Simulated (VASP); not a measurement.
Runs of VASP 6.6.1 on ReTeOs3. The structure is that of space group Pm-3m (No. 221), or close to it. The cells are those of the table. 

```tsv
task	cell	k mesh	cutoff (eV)	gap on the mesh (eV)	pressure (GPa)	relaxed volume (Å³/atom)
single point	a = 4.738 Å, 5 atoms	8 × 8 × 8	520	none	-0.8	-
single point	a = 4.306 Å, 5 atoms	4 × 4 × 4	520	none	(b)	-
relaxation of cell and atoms	relaxed from a = 4.306 Å, 5 atoms	4 × 4 × 4	600	-	0.3	21.23
relaxation of cell and atoms	relaxed from a = 4.745 Å, 5 atoms	8 × 8 × 8	600	-	0.0	(a)
single point	a = 4.745 Å, 5 atoms	4 × 4 × 4	520	none	-0.7	-
```

Alike in all rows: level PBE; potentials or basis VASP PAW PBE potentials, release 64 (Re, Te, Os); no spin polarisation; smearing gaussian 0.1 eV.

Estimate the missing entries.

(a) 21.18; (b) 85.7.

Caveats: some runs use coarse meshes; spin-orbit coupling is left out, which moves the levels of the heavy elements; the highest band isn't always empty, so the run may have too few bands (at least some runs); the volume moved by over 15 % at a fixed basis, so the end points are rough (at least some runs).

A k mesh can miss the band edges, and the runs leave out spin-orbit coupling on Os, Re, Te.

A gap of «none» marks levels without a gap at the run's occupations.

Wall-clock times with 5 atoms in the input: PBE single point (3 runs), 31 s to 2.3 min each; PBE cell relaxation (2 runs), 5.1 to 6.2 min each. They ran on one MPI rank of Intel Xeon Platinum 8259CL (Skylake/Cascade Lake). Launch command: `mpirun -np 1 vasp_std > vasp.out`. This isn't a like-for-like benchmark. The hosts were shared with other jobs, which can slow a run.

Follow-up:

There is a warning in the output of some of the VASP runs behind these results:

```
Your highest band is occupied at some k-points! Unless you are
performing a calculation for an insulator or semiconductor, without
unoccupied bands, you have included TOO FEW BANDS!! Please increase
the parameter NBANDS in file INCAR to ensure that the highest band
is unoccupied at all k-points. It is always recommended to include
a few unoccupied bands to accelerate the convergence of
molecular-dynamics runs (even for insulators or semiconductors),
since the presence of unoccupied bands improves wavefunction
prediction and helps to suppress 'band-crossings'.
```

With so few bands the highest one wasn't always empty. A run without an empty band can't tell whether further states should be occupied, and if they should, its results are off.

Each run in the table below was done again with the change shown and all else as before. The warning no longer appears. No other runs are compared here.

| run | change | quantity | first run | second run |
| --- | --- | --- | --- | --- |
| ReTeOs3, PBE, 4×4×4 mesh | NBANDS default → 31 | relaxed volume per atom (Å³) | 21.23 | 21.23 |
| ReTeOs3, PBE, 8×8×8 mesh | NBANDS default → 31 | relaxed volume per atom (Å³) | 21.18 | 21.18 |

The values in the table hardly move, which could only be known by checking.

All runs used VASP 6.6.1, the later ones in a build with local bug fixes. The second runs took 123 s to 5.7 min each on one core of an Intel Xeon, on a shared host.
